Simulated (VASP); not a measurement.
Mg2ZnO3:

```
CELL_PARAMETERS angstrom
3.03300 0.00000 0.00000
-1.51650 2.62665 0.00000
0.00000 0.00000 7.40332
ATOMIC_POSITIONS crystal
Mg 0.33333 0.66667 0.66580
Mg 0.66667 0.33333 0.33420
Zn 0.00000 0.00000 0.00000
O 0.33333 0.66667 0.17262
O 0.66667 0.33333 0.82738
O 0.00000 0.00000 0.50000
```

Program: VASP 6.6.1. Alike in all runs: task single point; level LDA+U; potentials or basis VASP PAW LDA potentials, release 64 (Mg_sv, Zn, O); no spin polarisation; cell as given; k mesh 12 × 12 × 4; smearing gaussian 0.01 eV.

Problem. Order these runs on this cell by their pressure, lowest first.
A. U Zn d U = 2.0 eV; cutoff (eV) 750; mended yes
B. U Zn d U = 8.0 eV; cutoff (eV) 750; mended yes
C. U Zn d U = 6.0 eV; cutoff (eV) 600

Solution. B (-17.2 GPa), C (-15.5 GPa), A (-12.8 GPa).

Caveats: the cell stands under tension; the cutoff is under 1.25 times the usual one of these potentials, so pressure, stress and relaxed cells hold a basis-set (Pulay) error (at least some runs).

Refining the calculation:

A setting needs another look in one of the VASP runs behind these results (Mg2ZnO3, LDA+U, 12×12×4 mesh, Mg_sv). ENCUT = 600 eV leaves little margin over the default cutoff (ENMAX) of the Mg_sv potential. An incomplete basis shows most in the stress, where it acts as a false pressure (Pulay stress), and so also in a relaxed cell. The usual choice for stresses is about 1.3 times the largest ENMAX.

The run was repeated with this line in the INCAR, all else as before:

```
ENCUT = 650
```

|  | first run | second run |
| --- | --- | --- |
| pressure (GPa) | -15.47 | -15.71 |

With the change the pressure falls by 0.24 GPa. As far as this setting goes, the second run's values are the better ones. The other settings and the input cell are as before, and weren't tested.

Both runs used VASP 6.6.1, the later one in a build with local bug fixes that don't change this comparison. The second took 92 s on one core of an Intel Xeon 6975P-C, on a shared host.

The runs were launched with:

```sh
cat potpaw_LDA.64/Mg_sv/POTCAR potpaw_LDA.64/Zn/POTCAR potpaw_LDA.64/O/POTCAR > POTCAR
mpirun -np 1 vasp_std > vasp.out
```
